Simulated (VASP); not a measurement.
# Si (I4_1/amd) in VASP: dielectric tensor with r2SCAN

Aim: the dielectric tensor of Si with r2SCAN.

Program: VASP 6.6.1. These are calculated values, not measurements. Logs are shortened: lines on timing, memory, paths and dates and some standing lists are left out, and cuts for length are marked.

## (1) The cell of the first run

Symmetry: I4_1/amd, No. 141, tetragonal system. Conventional cell: a = 3.850 Å, b = 3.850 Å, c = 5.499 Å, α = 90.00°, β = 90.00°, γ = 90.00°. Si (site symmetry -4m2) has 4 Si at 2.37 Å within 3.1 Å.

## (2) Dielectric tensor, r2SCAN (uniaxial z strain +1.0%)

The input, INCAR:

```
SYSTEM = Si
ALGO = Normal
EDIFF = 1E-8
ENCUT = 520
ISIF = 2
ISMEAR = 0
LASPH = .TRUE.
LCALCEPS = .TRUE.
LCHARG = .FALSE.
LMIXTAU = .TRUE.
LREAL = .FALSE.
LWAVE = .FALSE.
METAGGA = R2SCAN
NELM = 100
PREC = Accurate
SIGMA = 0.01
```

The input, KPOINTS:

```
k-points
0
G
  6 6 6
  0 0 0
```

The input, POSCAR:

```
Si
1.0
    0.0000000000      2.7221188956      2.7493400846
    2.7221188956      0.0000000000      2.7493400846
    2.7221188956      2.7221188956      0.0000000000
Si
2
Direct
    0.0000000000      0.0000000000      0.0000000000
    0.2500000000      0.2500000000      0.2500000000
```

Potentials or basis: VASP PAW PBE potentials, release 64 (Si).

Started as:

```
cat potpaw_PBE.64/Si/POTCAR > POTCAR
mpirun -np 1 vasp_std > vasp.out
```

OUTCAR:

```text
SYSTEM = Si
   EDIFF = 1E-8
   ENCUT = 520
   ISIF = 2
   ISMEAR = 0
   LASPH = .TRUE.
   LREAL = .FALSE.
   METAGGA = R2SCAN
   NELM = 100
   PREC = Accurate

 ion  position               nearest neighbor table
   1  0.000  0.000  0.000-   2 2.37   2 2.37   2 2.37   2 2.37
   2  0.250  0.250  0.250-   1 2.37   1 2.37   1 2.37   1 2.37

  LATTYP: Found a body centered tetragonal cell.
 ALAT       =     3.8496574605
 C/A-ratio  =     1.4283556980

  Lattice vectors:

 A1 = (  -2.7221188956,   0.0000000000,   2.7493400846)
 A2 = (   2.7221188956,   0.0000000000,   2.7493400846)
 A3 = (   0.0000000000,   2.7221188956,  -2.7493400846)

Analysis of symmetry for initial positions (statically):
=====================================================================
 Subroutine PRICEL returns:
 Original cell was already a primitive cell.

 Routine SETGRP: Setting up the symmetry group for a
 body centered tetragonal supercell.

 Subroutine GETGRP returns: Found 16 space group operations
 (whereof  8 operations were pure point group operations)
 out of a pool of 16 trial point group operations.

The static configuration has the point symmetry D_2d.
 The point group associated with its full space group is D_4h.

Analysis of symmetry for dynamics (positions and initial velocities):
=====================================================================
 Subroutine PRICEL returns:
 Original cell was already a primitive cell.

 Routine SETGRP: Setting up the symmetry group for a
 body centered tetragonal supercell.

 Subroutine GETGRP returns: Found 16 space group operations
 (whereof  8 operations were pure point group operations)
 out of a pool of 16 trial point group operations.

The dynamic configuration has the point symmetry D_2d.
 The point group associated with its full space group is D_4h.

 Subroutine INISYM returns: Found 16 space group operations
 (whereof  8 operations are pure point group operations),
 and found     1 'primitive' translations

----------------------------------------------------------------------------------------

                                     Primitive cell

  volume of cell :      40.7448

  direct lattice vectors                    reciprocal lattice vectors
     0.000000000  2.722118896  2.749340085    -0.183680441  0.183680441  0.181861823
     2.722118896  0.000000000  2.749340085     0.183680441 -0.183680441  0.181861823
     2.722118896  2.722118896  0.000000000     0.183680441  0.183680441 -0.181861823

  length of vectors
     3.868953629  3.868953629  3.849657461     0.317097354  0.317097354  0.317097354

  position of ions in fractional coordinates (direct lattice)
     0.000000000  0.000000000  0.000000000
     0.250000000  0.250000000  0.250000000

  ion indices of the primitive-cell ions
   primitive index   ion index
                 1           1
                 2           2

----------------------------------------------------------------------------------------

 KPOINTS: k-points

Automatic generation of k-mesh.
 Grid dimensions read from file:
 generate k-points for:    6    6    6

 Generating k-lattice:

  Cartesian coordinates                     Fractional coordinates (reciprocal lattice)
    -0.030613407  0.030613407  0.030310304     0.166666667  0.000000000  0.000000000
     0.030613407 -0.030613407  0.030310304     0.000000000  0.166666667  0.000000000
     0.030613407  0.030613407 -0.030310304     0.000000000  0.000000000  0.166666667

  Length of vectors
     0.052849559  0.052849559  0.052849559

  Shift w.r.t. Gamma in fractional coordinates (k-lattice)
     0.000000000  0.000000000  0.000000000

 Subroutine IBZKPT returns following result:
 ===========================================

 Found     30 irreducible k-points:

 Following reciprocal coordinates:
            Coordinates               Weight
  0.000000  0.000000  0.000000      1.000000
  0.166667  0.000000  0.000000      8.000000
  0.333333  0.000000  0.000000      8.000000
  0.500000  0.000000  0.000000      4.000000
  0.166667  0.166667  0.000000      2.000000
  0.333333  0.166667  0.000000      8.000000
[... 16 lines left out ...]
  0.333333  0.000000  0.333333      4.000000
  0.500000  0.000000  0.333333     16.000000
 [... further k-points ...]
   k-points           NKPTS =     30   k-points in BZ     NKDIM =     30   number of bands    NBANDS=      8
   number of dos      NEDOS =    301   number of ions     NIONS =      2
   total plane-waves  NPLWV =  27000
   dimension x,y,z NGX =    30 NGY =   30 NGZ =   30
   dimension x,y,z NGXF=    60 NGYF=   60 NGZF=   60
   ions per type =               2
   NGX,Y,Z   is equivalent  to a cutoff of  12.89, 12.89, 12.96 a.u.
   NGXF,Y,Z  is equivalent  to a cutoff of  25.78, 25.78, 25.91 a.u.
 SYSTEM =  Si
   PREC   = accura    normal or accurate (medium, high low for compatibility)
   ISTART =      0    job   : 0-new  1-cont  2-samecut
   ICHARG =      2    charge: 1-file 2-atom 10-const
   ISPIN  =      1    spin polarized calculation?
   LNONCOLLINEAR =      F non collinear calculations
   LSORBIT =      F    spin-orbit coupling
   LASPH  =      T    aspherical Exc in radial PAW
   ENCUT  =  520.0 eV  38.22 Ry    6.18 a.u.   7.19  7.19  7.16*2*pi/ulx,y,z
   NELM   =    100;   NELMIN=  2; NELMDL= -5     # of ELM steps
   EDIFF  = 0.1E-07   stopping-criterion for ELM
   LREAL  =      F    real-space projection
   EDIFFG = 0.1E-06   stopping-criterion for IOM
   NSW    =      0    number of steps for IOM
   IBRION =     -1    ionic relax: 0-MD 1-quasi-New 2-CG
   NFREE  =      0    steps in history (QN), initial steepest desc. (CG)
   ISIF   =      2    stress and relaxation
   ISYM   =      2    0-nonsym 1-usesym 2-fastsym
   POTIM  = 0.5000    time-step for ionic-motion
   TEBEG  =    0.0;   TEEND  =   0.0 temperature during run
   PSTRESS=    0.0 pullay stress
   NELECT =       8.0000    total number of electrons
   NUPDOWN=      -1.0000    fix difference up-down
   EMIN   =  10.00;   EMAX   =-10.00  energy-range for DOS
   EFERMI =   0.00;   METHOD = LEGACY
   ISMEAR =     0;   SIGMA  =   0.01  broadening in eV -4-tet -1-fermi 0-gaus
   EFERMI_NEDOS =   21; number of points for ismear=-14 and -15
   IALGO  =     38    algorithm
   IMIX   =      4    mixing-type and parameters
     AMIX     =   0.40;   BMIX     =  1.00
     AMIX_MAG =   1.60;   BMIX_MAG =  1.00
  volume/ion in A,a.u.               =      20.37       137.48
  Fermi-wavevector in a.u.,A,eV,Ry     =   0.951511  1.798096 12.318358  0.905374
  Thomas-Fermi vector in A             =   2.079988
   LORBIT       =      0    0 simple, 1 ext, 2 COOP (PROOUT), +10 PAW based schemes
   METAGGA = R2SCAN    functional components
   LHFCALC =     F    Hartree Fock is set to
   AEXX    =    0.0000 exact exchange contribution
   IVDW    =     0    specifies the selected vdW correction
   LEPSILON=     F    determine dielectric tensor
   LRPA    =     F    only Hartree local field effects (RPA)
   LRPA       =     F
 non-spin polarized calculation
 Gauss-broadening in eV      SIGMA  =   0.01
  energy-cutoff  :      520.00
  volume of cell :       40.74
 maximum number of plane-waves:      1115
 NGX is ok and might be reduce to    30
   NGX = 15   NGY = 15   NGZ = 15

 Total electronic dipole moment: p[elc]=(     0.00000    -0.00000     0.00000 ) |e| Angst

 number of electron       8.0000001 magnetization

 Free energy of the ion-electron system (eV)
  ---------------------------------------------------
  ext. energy  EPLUGINS =         0.00000000
  ---------------------------------------------------
  free energy    TOTEN  =       -17.52654397 eV

  energy without entropy =      -17.52654397  energy(sigma->0) =      -17.52654397

 E-fermi :   5.6338     XC(G=0):  -9.7822

 val. band max:        5.5934368851   @ k =   0.0000   0.0000   0.0000
 cond. band min:   10000.0000000000   @ k =   0.0000   0.0000   0.0000
 fundamental gap:   9994.4065631149
 Fermi energy:         5.6338294334

 k-point     1 :       0.0000    0.0000    0.0000
  band No.  band energies     occupation
      1      -6.8350      2.00000
      2       5.5182      2.00000
      3       5.5933      2.00000
      4       5.5934      2.00000
      5   10000.0000      0.00000
      6   10000.0000      0.00000
      7   10000.0000      0.00000
      8   10000.0000      0.00000
[... 243 lines left out ...]
 k-point    24 :       0.5000    0.0000    0.3333
  band No.  band energies     occupation
      1      -3.6396      2.00000
      2      -1.2144      2.00000
      3       1.8317      2.00000
      4       2.8874      2.00000
      5   10000.0000      0.00000
      6   10000.0000      0.00000
      7   10000.0000      0.00000
      8   10000.0000      0.00000

 [... further k-points ...]

------------------------ aborting loop because EDIFF is reached ----------------------------------------

            Ionic dipole moment: p[ion]=(     5.44424     5.44424     5.49868 ) |e| Angst

 Total electronic dipole moment: p[elc]=(     0.00007     0.00007     0.02335 ) |e| Angst

 MACROSCOPIC STATIC DIELECTRIC TENSOR (including local field effects)
 ------------------------------------------------------
          11.192578     0.000000     0.000000
           0.000000    11.192578     0.000000
          -0.000000    -0.000000    11.369034
 ------------------------------------------------------

 PIEZOELECTRIC TENSOR (including local field effects) (e Angst)
          XX          YY          ZZ          XY          YZ          ZX
  --------------------------------------------------------------------------------
  x     0.00000    -0.00000     0.00000     0.00000     0.00000     0.00000
  y    -0.00000     0.00000     0.00000     0.00000     0.00000     0.00000
  z     0.00000     0.00000     0.00000     0.00000     0.00000     0.00000

 PIEZOELECTRIC TENSOR (including local field effects) (C/m^2)
          XX          YY          ZZ          XY          YZ          ZX
  --------------------------------------------------------------------------------
  x     0.00000    -0.00000     0.00000     0.00000     0.00000     0.00000
  y    -0.00000     0.00000     0.00000     0.00000     0.00000     0.00000
  z     0.00000     0.00000     0.00000     0.00000     0.00000     0.00000

 BORN EFFECTIVE CHARGES (including local field effects) (in |e|, cummulative output)
 ---------------------------------------------------------------------------------
 ion    1
    1     0.00000     0.00000     0.00000
    2     0.00000     0.00000     0.00000
    3    -0.00000    -0.00000     0.00000
 ion    2
    1     0.00000     0.00000    -0.00000
    2     0.00000     0.00000    -0.00000
    3    -0.00000    -0.00000     0.00000

  FORCE on cell =-STRESS in cart. coord.  units (eV):
  Direction    XX          YY          ZZ          XY          YZ          ZX
  --------------------------------------------------------------------------------------
  -------------------------------------------------------------------------------------
  Total       -0.1933767     -0.1933767     -0.4677917      0.0000000      0.0000000      0.0000000
  in kB       -7.6039997     -7.6039997    -18.3946052      0.0000000      0.0000000      0.0000000
  external PRESSURE =     -11.2008682 kB  Pullay stress =       0.0000000 kB

 VOLUME and BASIS-vectors are now :
 -----------------------------------------------------------------------------
  energy-cutoff  :      520.00
  volume of cell :       40.74
      direct lattice vectors                 reciprocal lattice vectors
     0.000000000  2.722118896  2.749340085    -0.183680441  0.183680441  0.181861823
     2.722118896  0.000000000  2.749340085     0.183680441 -0.183680441  0.181861823
     2.722118896  2.722118896  0.000000000     0.183680441  0.183680441 -0.181861823

 POSITION                                       TOTAL-FORCE (eV/Angst)
 -----------------------------------------------------------------------------------
      0.00000      0.00000      0.00000         0.000000      0.000000      0.000000
      1.36106      1.36106      1.37467        -0.000000     -0.000000     -0.000000
 -----------------------------------------------------------------------------------
    total drift:                               -0.000000     -0.000000     -0.000000

  FREE ENERGIE OF THE ION-ELECTRON SYSTEM (eV)
  ---------------------------------------------------
  free  energy   TOTEN  =       -17.5265439721 eV

  energy  without entropy=      -17.5265439721  energy(sigma->0) =      -17.52654397
```

Run time: 11 min. Hardware: 1 thread of Intel Xeon 6975P-C (Granite Rapids), shared host; peak memory 0.28 GiB.

Results:

* Band gap on the k mesh: 0.89 eV (least direct gap 2.71 eV)
* Electronic dielectric tensor (diagonal): 11.19, 11.19, 11.37
* Born charges (mean of the diagonal): Si +0.00 e

Electronic dielectric tensor:
```
11.19  0.00  0.00
 0.00 11.19  0.00
 0.00  0.00 11.37
```

Born effective charge tensors (e):
atom 1, Si
```
0.00 0.00 0.00
0.00 0.00 0.00
0.00 0.00 0.00
```
atom 2, Si
```
0.00 0.00 0.00
0.00 0.00 0.00
0.00 0.00 0.00
```

Dipole moments of the cell (e·Å, modulo the quantum; the electronic one includes what the last applied field induces): ionic 5.444, 5.444, 5.499; electronic 0.000, 0.000, 0.023

Caveat: the cell differs from its parent crystal (uniaxial z strain +1.0%); the PAW data sets were made with another functional, which shifts forces and pressure a little. A k mesh can miss the band edges.

Where the log of VASP gives a gap of about 10000 eV, its empty bands hold a placeholder energy. The results here don't use that gap.

Refining the calculation:

The output of the VASP run above holds a warning:

```
One or more components of EFIELD_PEAD are too large for comfort. In
all probability, you are too near to the onset of Zener tunneling.
Possible SOLUTIONS:
) Choose a smaller electric field.
) Use a less dense grid of k-points.
```

The finite field is too strong for this gap and k mesh. Near the onset of Zener tunnelling the polarised state is no longer stable, and the response needn't be linear. A weaker field also needs a tight EDIFF, as the signal shrinks with it.

So the calculation was run again with this line in the INCAR, all else as before:

```
EFIELD_PEAD = 0.002 0.002 0.002
```

The warning no longer appears.

|  | first run | second run |
| --- | --- | --- |
| electronic dielectric constant, mean of the diagonal | 11.25 | 11.31 |

Here the values hardly move, which could only be known by checking.

Both runs used VASP 6.6.1, the later one in a build with local bug fixes. The second took 9.3 min on one core of an Intel Xeon Platinum 8375C, on a shared host.
